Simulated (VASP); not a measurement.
# Which magnetic order does VSi2 take?, part 2 of 4

Aim: compare collinear orders of VSi2. The start is a cell from a database of measured crystal structures.

VASP 6.6.1, plane waves and PAW; the level of theory is named at each step.

Still holding for the runs below: The magnetic state follows from one typed start and may not be the lowest. The k-mesh is coarse for a metal. A U on the itinerant d states of such a compound is hard to justify; it moves the bands at the Fermi level and favours large moments.

So far: The structure; Magnetic order, start order fm, signs ++++++.

### 2. Magnetic order, start order fm, signs ++++++ (continued)

Level of this step: PBEsol, DFT+U (V d 3 eV), spin-polarised, from parallel moments; plane waves and PAW (V, Si) (VASP).

Force by atom:

| atom | x (eV/Å) | y (eV/Å) | z (eV/Å) | size |
| --- | --- | --- | --- | --- |
| V1 | 0.0000 | 0.0000 | 0.0000 | 0.0000 |
| V2 | 0.0000 | 0.0000 | 0.0000 | 0.0000 |
| V3 | 0.0000 | 0.0000 | 0.0465 | 0.0465 |
| V4 | 0.0000 | 0.0000 | 0.0465 | 0.0465 |
| V5 | 0.0000 | 0.0000 | -0.0465 | 0.0465 |
| V6 | 0.0000 | 0.0000 | -0.0465 | 0.0465 |
| Si7 | 0.0768 | 0.0443 | 0.0000 | 0.0887 |
| Si8 | 0.0768 | 0.0443 | 0.0000 | 0.0887 |
| Si9 | 0.0853 | -0.0500 | 0.0007 | 0.0989 |
| Si10 | 0.0853 | -0.0500 | 0.0007 | 0.0989 |
| Si11 | 0.0006 | -0.0989 | -0.0007 | 0.0989 |
| Si12 | 0.0006 | -0.0989 | -0.0007 | 0.0989 |
| Si13 | -0.0768 | -0.0443 | 0.0000 | 0.0887 |
| Si14 | -0.0768 | -0.0443 | 0.0000 | 0.0887 |
| Si15 | -0.0853 | 0.0500 | 0.0007 | 0.0989 |
| Si16 | -0.0853 | 0.0500 | 0.0007 | 0.0989 |
| Si17 | -0.0006 | 0.0989 | -0.0007 | 0.0989 |
| Si18 | -0.0006 | 0.0989 | -0.0007 | 0.0989 |

Spin density in the ab plane at fractional z = 0.000, with atoms of V and Si within 0.2 Å of it.

Ten even steps from '_' (-0.01 e/Å³) to '@' (0.44 e/Å³), each cell a mean:
```
________::##@@**..________________::##@@**..________
________--++==::__________________--++==::__________
________..::..____________________..::..____________
____________________________________________________
____________________________________________________
____________________________________________________
____________________________________________________
____________________________________________________
________________....______________________....______
____________..----..__________________..----..______
__________::++##++..________________::++##++..______
________..++@@@@==..______________..++@@@@==..______
```
Columns run along a (9.1 Å), rows up along b (4.6 Å). Atoms in or near the plane, at fractional coordinates: V at (0.25, 0.00), V at (0.75, 0.00), Si at (0.42, 0.67), Si at (0.92, 0.67), Si at (0.08, 0.33), Si at (0.58, 0.33).

Valence density in the ab plane at fractional z = 0.000, with atoms of V and Si within 0.2 Å of it. It is the smooth field of the valence electrons, not physical close to the nuclei.

Ten steps, logarithmic in the rise over the least value, from '0' (-0.1 e/Å³) to '9' (2.0 e/Å³), each cell a mean:
```
66667999766666666799976666
66667887666666666788766666
66666666666566666666666656
66666666664056666666666405
66666666664566666666666456
66666666666666666666666666
66666666666666666666666666
65156666666666515666666666
64466666666666446666666666
66666667766666666666776666
66666789876666666678987666
66667899866666666789986666
```
Columns run along a (9.1 Å), rows up along b (4.6 Å). Atoms in or near the plane, at fractional coordinates: V at (0.25, 0.00), V at (0.75, 0.00), Si at (0.42, 0.67), Si at (0.92, 0.67), Si at (0.08, 0.33), Si at (0.58, 0.33).

The largest moment at the end is 0.67 μB, and the cell's total moment is 3.36 μB.

### 3. Magnetic order, start order AFM 1, signs +-+-+-

This step: PBEsol, DFT+U (V d 3 eV), spin-polarised, from moments of both signs; plane waves and PAW (V, Si) (VASP 6.6.1).

INCAR

```
SYSTEM = VSi2
PREC = Normal
ENCUT = 350
EDIFF = 1E-06
NELM = 150
ISMEAR = 0
SIGMA = 0.05
LREAL = Auto
ALGO = Normal
GGA = PS
NBANDS = 63
ISPIN = 2
MAGMOM = 2 -2 2 -2 2 -2 0 0 0 0 0 0 0 0 0 0 0 0
LDAU = .TRUE.
LDAUTYPE = 2
LDAUL = 2 -1
LDAUU = 3 0
LDAUJ = 0 0
LDAUPRINT = 1
LASPH = .TRUE.
LMAXMIX = 4
LORBIT = 11
LWAVE = .FALSE.
LCHARG = .TRUE.
KPAR = 2
AMIX = 0.2
BMIX = 1E-04
AMIX_MAG = 0.8
BMIX_MAG = 1E-04
```

POSCAR

```
VSi2
1.0
    9.1452000000      0.0000000000      0.0000000000
   -2.2863000000      3.9599877613      0.0000000000
    0.0000000000      0.0000000000      6.3744000000
V Si
6 12
Direct
    0.0000000000      0.5000000000      0.3333333333
    0.5000000000      0.5000000000      0.3333333333
    0.2500000000      0.5000000000      0.6666666667
    0.7500000000      0.5000000000      0.6666666667
    0.2500000000      0.0000000000      0.0000000000
    0.7500000000      0.0000000000      0.0000000000
    0.1626000000      0.1626000000      0.3333333333
    0.6626000000      0.1626000000      0.3333333333
    0.0813000000      0.8374000000      0.6666666667
    0.5813000000      0.8374000000      0.6666666667
    0.4187000000      0.6748000000      0.0000000000
    0.9187000000      0.6748000000      0.0000000000
    0.3374000000      0.8374000000      0.3333333333
    0.8374000000      0.8374000000      0.3333333333
    0.4187000000      0.1626000000      0.6666666667
    0.9187000000      0.1626000000      0.6666666667
    0.0813000000      0.3252000000      0.0000000000
    0.5813000000      0.3252000000      0.0000000000
```

KPOINTS

```
Automatic mesh
0
Gamma
4 4 3
0 0 0
```

PAW data sets: V and Si (PBE family, release 64).

Launch:

```
mpirun -np 2 vasp_std
```

The log of the run:

```text
[banner, memory and clock lines left out]
running    2 mpi-ranks, on    1 nodes
[...]
[... a notice as in an earlier step ...]

 LDA part: xc-table for (Slater+PW92), standard interpolation
 POSCAR, INCAR and KPOINTS ok, starting setup
[...]
entering main loop
       N       E                     dE             d eps       ncg     rms          rms(c)
DAV:   1     0.458270213412E+03    0.45827E+03   -0.19621E+04  5292   0.881E+02
DAV:   2    -0.544350929209E+02   -0.51271E+03   -0.48029E+03  5292   0.271E+02
DAV:   3    -0.126489157354E+03   -0.72054E+02   -0.66095E+02  7392   0.961E+01
DAV:   4    -0.131243063861E+03   -0.47539E+01   -0.45988E+01  8760   0.326E+01
[...]
DAV:  80    -0.115925230162E+03    0.13123E-03   -0.62219E-05  8936   0.439E-02    0.294E-01
DAV:  81    -0.115926849313E+03   -0.16192E-02   -0.91187E-03 10273   0.593E-01    0.281E-01
DAV:  82    -0.115926928644E+03   -0.79331E-04   -0.48910E-04  6792   0.109E-01    0.288E-01
 hard stop encountered!  aborting job ...
|                                                                             |
|           W    W    AA    RRRRR   N    N  II  N    N   GGGG   !!!           |
|           W    W   A  A   R    R  NN   N  II  NN   N  G    G  !!!           |
|           W    W  A    A  R    R  N N  N  II  N N  N  G       !!!           |
|           W WW W  AAAAAA  RRRRR   N  N N  II  N  N N  G  GGG   !            |
|           WW  WW  A    A  R   R   N   NN  II  N   NN  G    G                |
|           W    W  A    A  R    R  N    N  II  N    N   GGGG   !!!           |
|                                                                             |
|     The electronic self-consistency was not achieved in the given           |
|     number of steps (NELM). The forces and other quantities evaluated       |
|     might not be reliable so examine the results carefully. If you find     |
|     spurious results, we suggest increasing NELM, if you were close to      |
|     convergence or switching to a different ALGO or adjusting the           |
|     density mixing parameters otherwise.                                    |
|                                                                             |

 soft stop encountered!  aborting job ...
   1 F= -.11592693E+03 E0= -.11592084E+03  d E =-.121673E-01  mag=     0.0000
 deleting file STOPCAR
```

Wall time 20 min (2 MPI ranks of AMD EPYC 7R43, shared host); peak memory 0.64 GiB.

The run was stopped at its time limit, so it gives no result of its own.

### 4. Magnetic order, start order AFM 2, signs +++---

Edit INCAR of step 3 so:

```diff
@@ -12,3 +12,3 @@
 ISPIN = 2
-MAGMOM = 2 -2 2 -2 2 -2 0 0 0 0 0 0 0 0 0 0 0 0
+MAGMOM = 2 2 2 -2 -2 -2 0 0 0 0 0 0 0 0 0 0 0 0
 LDAU = .TRUE.
@@ -23,3 +23,3 @@
 LWAVE = .FALSE.
-LCHARG = .TRUE.
+LCHARG = .FALSE.
 KPAR = 2
```

POSCAR is that of step 3.

KPOINTS is that of step 3.

Launch:

```
mpirun -np 2 vasp_std
```

The log of the run:

```text
[... set-up lines as in an earlier step ...]
 entering main loop
       N       E                     dE             d eps       ncg     rms          rms(c)
DAV:   1     0.458001968617E+03    0.45800E+03   -0.19638E+04  5040   0.880E+02
DAV:   2    -0.544807400844E+02   -0.51248E+03   -0.48022E+03  5040   0.272E+02
DAV:   3    -0.126608644825E+03   -0.72128E+02   -0.66059E+02  7141   0.963E+01
DAV:   4    -0.131383697435E+03   -0.47751E+01   -0.46141E+01  8312   0.327E+01
[...]
DAV:  42    -0.115907283203E+03   -0.63109E-04   -0.58936E-04  7592   0.136E-01    0.118E-01
DAV:  43    -0.115907284748E+03   -0.15456E-05   -0.40651E-05  6137   0.354E-02    0.127E-01
DAV:  44    -0.115907285452E+03   -0.70397E-06   -0.42526E-06  5912   0.169E-02
   1 F= -.11590729E+03 E0= -.11590322E+03  d E =-.812839E-02  mag=    -0.3664
```

Run time: 13 min. Hardware: 2 MPI ranks; peak memory 0.63 GiB.

OUTCAR, selected parts (step 4):

```text
  Total       -2.0103361     -2.2575702     -0.9646568     -0.0569070      0.0000000      0.0000000
  in kB      -13.9525275    -15.6684301     -6.6950996     -0.3949574      0.0000000      0.0000000
  external PRESSURE =     -12.1053524 kB  Pullay stress =       0.0000000 kB

 POSITION                                       TOTAL-FORCE (eV/Angst)
 -----------------------------------------------------------------------------------
     -1.14315      1.97999      2.12480         0.051384      0.053677      0.039437
      3.42945      1.97999      2.12480        -0.051384     -0.053677      0.039437
      1.14315      1.97999      4.24960         0.000000      0.000000     -0.009201
      5.71575      1.97999      4.24960         0.000000      0.000000     -0.064789
      2.28630      0.00000      0.00000         0.000000      0.000000     -0.022943
      6.85890      0.00000      0.00000        -0.000000      0.000000      0.031738
      1.11526      0.64389      2.12480        -0.023315      0.026032     -0.030647
      5.68786      0.64389      2.12480         0.019464      0.045582      0.012641
     -1.17104      3.31609      4.24960        -0.006867     -0.051102     -0.006301
      3.40156      3.31609      4.24960         0.145829      0.044647     -0.010485
      2.28630      2.67220      0.00000        -0.016369      0.010729      0.023470
      6.85890      2.67220      0.00000        -0.095149     -0.042739      0.004483
      1.17104      3.31609      2.12480         0.023315     -0.026032     -0.030647
      5.74364      3.31609      2.12480        -0.019464     -0.045582      0.012641
[...]
-----------------------------------------------------------------------------------
    total drift:                                0.000000      0.000000     -0.000450

  FREE ENERGIE OF THE ION-ELECTRON SYSTEM (eV)
  ---------------------------------------------------
  free  energy   TOTEN  =      -115.9072854521 eV

  energy  without entropy=     -115.8991570658  energy(sigma->0) =     -115.90322126

 magnetization (x)
# of ion       s       p       d       tot
------------------------------------------
    1        0.009   0.015   0.601   0.626
    2        0.009   0.015   0.601   0.626
    3        0.005   0.007   0.326   0.337
    4       -0.006  -0.009  -0.545  -0.560
    5       -0.007  -0.014  -0.521  -0.542
    6       -0.011  -0.018  -0.920  -0.949
    7       -0.001  -0.006   0.000  -0.007
    8        0.002   0.002   0.000   0.004
    9       -0.001  -0.004   0.000  -0.004
   10        0.004   0.009   0.000   0.013
   11        0.000   0.000   0.000   0.001
   12        0.004   0.013   0.000   0.017
   13       -0.001  -0.006   0.000  -0.007
[...]
--------------------------------------------------
tot          0.013   0.025  -0.456  -0.418

[... 1 part as in an earlier step ...]

[... 2 further parts left out ...]
[key lines of the parts left out:]
E-fermi :   9.9836
```

Spin moment in the PAW sphere by atom:

| atom | spin moment in the PAW sphere (μB) |
| --- | --- |
| V1 | 0.626 |
| V2 | 0.626 |
| V3 | 0.337 |
| V4 | -0.560 |
| V5 | -0.542 |
| V6 | -0.949 |
| Si7 | -0.007 |
| Si8 | 0.004 |
| Si9 | -0.004 |
| Si10 | 0.013 |
| Si11 | 0.001 |
| Si12 | 0.017 |
| Si13 | -0.007 |
| Si14 | 0.004 |
| Si15 | -0.004 |
| Si16 | 0.013 |
| Si17 | 0.001 |
| Si18 | 0.017 |

The total moment is the log's last value; OUTCAR's line is one cycle older.

The largest moment at the end is 0.95 μB, and the cell's total moment is -0.37 μB.

### 5. Magnetic order, start order AFM 3, signs +-+--+

Edit INCAR of step 4 so:

```diff
@@ -12,3 +12,3 @@
 ISPIN = 2
-MAGMOM = 2 2 2 -2 -2 -2 0 0 0 0 0 0 0 0 0 0 0 0
+MAGMOM = 2 -2 2 -2 -2 2 0 0 0 0 0 0 0 0 0 0 0 0
 LDAU = .TRUE.
```

POSCAR is that of step 4.

KPOINTS is that of step 4.

Launch:

```
mpirun -np 2 vasp_std
```

The log of the run:

```text
[... set-up lines as in an earlier step ...]
 entering main loop
       N       E                     dE             d eps       ncg     rms          rms(c)
DAV:   1     0.460127237688E+03    0.46013E+03   -0.19694E+04  5292   0.882E+02
DAV:   2    -0.538503545050E+02   -0.51398E+03   -0.48149E+03  5292   0.271E+02
DAV:   3    -0.126694564191E+03   -0.72844E+02   -0.66656E+02  7528   0.960E+01
DAV:   4    -0.131390516434E+03   -0.46960E+01   -0.45395E+01  8736   0.324E+01
[...]
DAV:  25    -0.115929298073E+03   -0.58362E-05   -0.43548E-05  6704   0.389E-02    0.812E-03
DAV:  26    -0.115929299609E+03   -0.15361E-05   -0.85685E-06  7664   0.158E-02    0.692E-03
DAV:  27    -0.115929300292E+03   -0.68245E-06   -0.64424E-06  6776   0.118E-02
   1 F= -.11592930E+03 E0= -.11592341E+03  d E =-.117739E-01  mag=     0.0000
```

The job ended after 9.9 min (2 MPI ranks; peak memory 0.63 GiB; 19 min of CPU time).

OUTCAR, selected parts (step 5):

```text
  Total       -1.9125227     -2.4218839     -0.8852340      0.4411197     -0.0002427     -0.0004207
  in kB      -13.2736640    -16.8088320     -6.1438740      3.0615453     -0.0016845     -0.0029197
  external PRESSURE =     -12.0754567 kB  Pullay stress =       0.0000000 kB

 POSITION                                       TOTAL-FORCE (eV/Angst)
 -----------------------------------------------------------------------------------
     -1.14315      1.97999      2.12480         0.000052     -0.000090      0.000000
      3.42945      1.97999      2.12480         0.000052     -0.000090      0.000000
      1.14315      1.97999      4.24960        -0.000133     -0.000016      0.108038
      5.71575      1.97999      4.24960        -0.000133     -0.000016      0.108038
      2.28630      0.00000      0.00000         0.000080      0.000107     -0.108038
      6.85890      0.00000      0.00000         0.000080      0.000107     -0.108038
      1.11526      0.64389      2.12480        -0.006941     -0.003980     -0.000036
      5.68786      0.64389      2.12480        -0.006941     -0.003980     -0.000036
     -1.17104      3.31609      4.24960         0.047426     -0.044014      0.147035
      3.40156      3.31609      4.24960         0.047426     -0.044014      0.147035
      2.28630      2.67220      0.00000         0.014405     -0.063079     -0.147035
      6.85890      2.67220      0.00000         0.014405     -0.063079     -0.147035
      1.17104      3.31609      2.12480         0.006917      0.004021      0.000036
      5.74364      3.31609      2.12480         0.006917      0.004021      0.000036
[...]
-----------------------------------------------------------------------------------
    total drift:                               -0.000031      0.000054      0.000003

  FREE ENERGIE OF THE ION-ELECTRON SYSTEM (eV)
  ---------------------------------------------------
  free  energy   TOTEN  =      -115.9293002918 eV

  energy  without entropy=     -115.9175263800  energy(sigma->0) =     -115.92341334

 magnetization (x)
# of ion       s       p       d       tot
------------------------------------------
    1        0.014   0.025   1.178   1.217
    2       -0.014  -0.025  -1.178  -1.217
    3        0.000   0.000   0.001   0.001
    4       -0.000  -0.000  -0.001  -0.001
    5       -0.000  -0.000  -0.001  -0.001
    6        0.000   0.000   0.001   0.001
    7       -0.003  -0.005   0.000  -0.008
    8        0.003   0.005   0.000   0.008
    9       -0.005  -0.011   0.000  -0.016
   10        0.005   0.011   0.000   0.016
   11        0.005   0.011   0.000   0.016
   12       -0.005  -0.011   0.000  -0.016
   13        0.003   0.005   0.000   0.008
[...]
--------------------------------------------------
tot          0.000   0.000   0.000   0.000

[... 1 part as in an earlier step ...]

[... 2 further parts left out ...]
[key lines of the parts left out:]
E-fermi :   9.9140
```

The largest moment at the end is 1.22 μB, and the cell's total moment is 0.00 μB.

### 6. Magnetic order, start order ferri 4, signs ++++--

Edit INCAR of step 5 so:

```diff
@@ -12,3 +12,3 @@
 ISPIN = 2
-MAGMOM = 2 -2 2 -2 -2 2 0 0 0 0 0 0 0 0 0 0 0 0
+MAGMOM = 2 2 2 2 -2 -2 0 0 0 0 0 0 0 0 0 0 0 0
 LDAU = .TRUE.
```

POSCAR is that of step 5.

KPOINTS is that of step 5.

Launch:

```
mpirun -np 2 vasp_std
```

The log of the run:

```text
[... set-up lines as in an earlier step ...]
 entering main loop
       N       E                     dE             d eps       ncg     rms          rms(c)
DAV:   1     0.458168903988E+03    0.45817E+03   -0.19672E+04  5040   0.880E+02
DAV:   2    -0.543897383061E+02   -0.51256E+03   -0.48078E+03  5040   0.272E+02
DAV:   3    -0.126673938470E+03   -0.72284E+02   -0.66285E+02  7135   0.960E+01
DAV:   4    -0.131398939836E+03   -0.47250E+01   -0.45712E+01  8376   0.324E+01
[...]
DAV:  66    -0.115918169135E+03    0.40477E-03   -0.14287E-03  8696   0.226E-01    0.972E-01
DAV:  67    -0.115918049965E+03    0.11917E-03   -0.39346E-04  8288   0.113E-01    0.987E-01
DAV:  68    -0.115918056615E+03   -0.66503E-05   -0.58812E-05  6513   0.621E-02    0.994E-01
 hard stop encountered!  aborting job ...
 [... a notice as in an earlier step ...]

 soft stop encountered!  aborting job ...
   1 F= -.11591806E+03 E0= -.11591302E+03  d E =-.100749E-01  mag=     1.6778
 deleting file STOPCAR
```

Wall time 20 min (2 MPI ranks); peak memory 0.63 GiB.

The run was stopped at its time limit, so it gives no result of its own.

### Getting the failed run to converge

The single point in step 6 didn't reach self-consistency before its time ran out. Late in its longest cycle it stood at:

```text
DAV:  66    -0.115918169135E+03    0.40477E-03   -0.14287E-03  8696   0.226E-01    0.972E-01
DAV:  67    -0.115918049965E+03    0.11917E-03   -0.39346E-04  8288   0.113E-01    0.987E-01
DAV:  68    -0.115918056615E+03   -0.66503E-05   -0.58812E-05  6513   0.621E-02    0.994E-01
```

The new tries, beside the failed run:

| run | outcome | wall time |
| --- | --- | --- |
| first run | out of time | 20 min |
| the same settings | not converged after 150 cycles | 6.6 min |
| more electronic steps | converged after 213 cycles | 9.3 min |

The first run was on 2 MPI ranks of AMD EPYC 7R43 (Zen 3), shared host. The new runs used another build of VASP 6.6.1, on 8 MPI ranks of AMD EPYC (Zen 4) in a virtual machine, shared host. The input that worked differs from the first in these lines:

```diff
-NELM = 150
+NELM = 400
-KPAR = 2
+KPAR = 8
```

KPAR shares the k points among the ranks. Started by `mpirun -np 8 vasp_std`, it ends with:

```text
DAV: 211    -0.115912389506E+03    0.18194E-02   -0.11632E-03  9456   0.217E-01    0.330E-01
DAV: 212    -0.115912280827E+03    0.10868E-03   -0.10442E-04  7761   0.521E-02    0.330E-01
DAV: 213    -0.115912280501E+03    0.32590E-06   -0.35585E-06  5921   0.126E-02
   1 F= -.11591228E+03 E0= -.11590741E+03  d E =-.974930E-02  mag=     1.2636
```

Among its results: energy -115.9074 eV; no gap; pressure -1.31 GPa; moment of the cell 1.264 μB. It met EDIFF with the density's residual, rms(c), still at 0.033, so the density is only roughly settled. The atoms that started with a large moment end with +0.64, +0.64, +0.65, +0.65, -0.50 and -0.50 μB. A cycle that is hard to converge can have several self-consistent states close together, and this doesn't show that it found the lowest.

(Part 2 of 4 ends here.)

[Lines on the potential files, build, host, timing and source positions are cut from VASP's logs without a mark.]

[Logs are printed without paths, hosts, clocks, repeated set-up lines and the standing remarks that a program may print on its own settings, such as how far it seeks lower states.]

[Hosts, paths, dates, database ids (printed as entryN), source tags and the programs' standing remarks are cut or masked in the printed files.]

[In band tables of VASP the shares of atoms and orbitals are scaled to a sum of 1 inside the atoms' spheres.]

[Runs that stopped without an error message from VASP are left out.]
